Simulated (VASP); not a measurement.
Runs of VASP 6.6.1 on AlN. The cell holds a slab with vacuum, 24 atoms: a = 3.113 Å, b = 4.981 Å, c = 24.378 Å, α = 90.00°, β = 90.00°, γ = 90.00°. 

```csv
cell,vacuum (Å),gap on the mesh (eV),largest force (eV/Å)
"Pmc2_1, 15.75 Å³/atom",10,1.50,2.60
"Pmc2_1, 23.5 Å³/atom",22,1.50,2.60
"Pmc2_1, 19.63 Å³/atom",-,1.50,2.60
"Pmc2_1, 12.52 Å³/atom",5,(a),2.52
```

Alike in all rows: task work function; level PBEsol; potentials or basis VASP PAW PBE potentials, release 64 (Al, N); no spin polarisation; k mesh 8 × 6 × 1; cutoff (eV) 520; smearing gaussian 0.05 eV.

Task: Fill in the values left out.

Result: (a) 1.41.

Caveats: the PAW data sets were made with another functional, which shifts forces and pressure a little.

A k mesh can miss the band edges.

Timing: 4 timed runs behind this needed 86 s to 4.9 min of wall time each, on 8 MPI ranks of Intel Xeon Platinum 8488C (Sapphire Rapids). Launch command: `mpirun -np 8 vasp_std > vasp.out`. The hosts were shared with other jobs.

A closer look at the VASP input:

The output of one of the VASP runs behind these results (AlN, PBEsol, 8×6×1 mesh) holds a warning:

```
The minimum charge density times volume of the cell along the axis
of the dipole correction is larger 1E-1, which could mean that your
workfunction is not accurate as there is no field free region in
your cell. Please consider either increasing the size of your cell
along the dipole correction (vacuum dimension) or perhaps
increasing the precision of your calculation.
```

The vacuum is too thin. The density hasn't died away where the dipole correction puts its step in the potential, so the correction isn't reliable.

The run was repeated with 8 Å more vacuum around the slab, and nothing else changed.

The warning no longer appears.

|  | first run | second run |
| --- | --- | --- |
| gap on the k mesh (eV) | 1.41 | 1.50 |
| energy per atom, σ → 0 (eV) | -7.6029 | -7.5996 |
| largest force on an atom (eV/Å) | 2.516 | 2.596 |

With the change the largest force rises by 0.080 eV/Å and the gap rises by 0.09 eV. As far as this setting goes, the second run's values are the better ones. The other settings are as before, and weren't tested. A separate warning, that VASP found no points to average the vacuum level over, does appear in the second run's output, so the level should be checked against the potential. The second run is a new one, and none of those above.

Both runs used VASP 6.6.1, the later one in a build with local bug fixes that don't change this comparison. The second took 12 min on one core of an Intel Xeon 6975P-C, on a shared host.
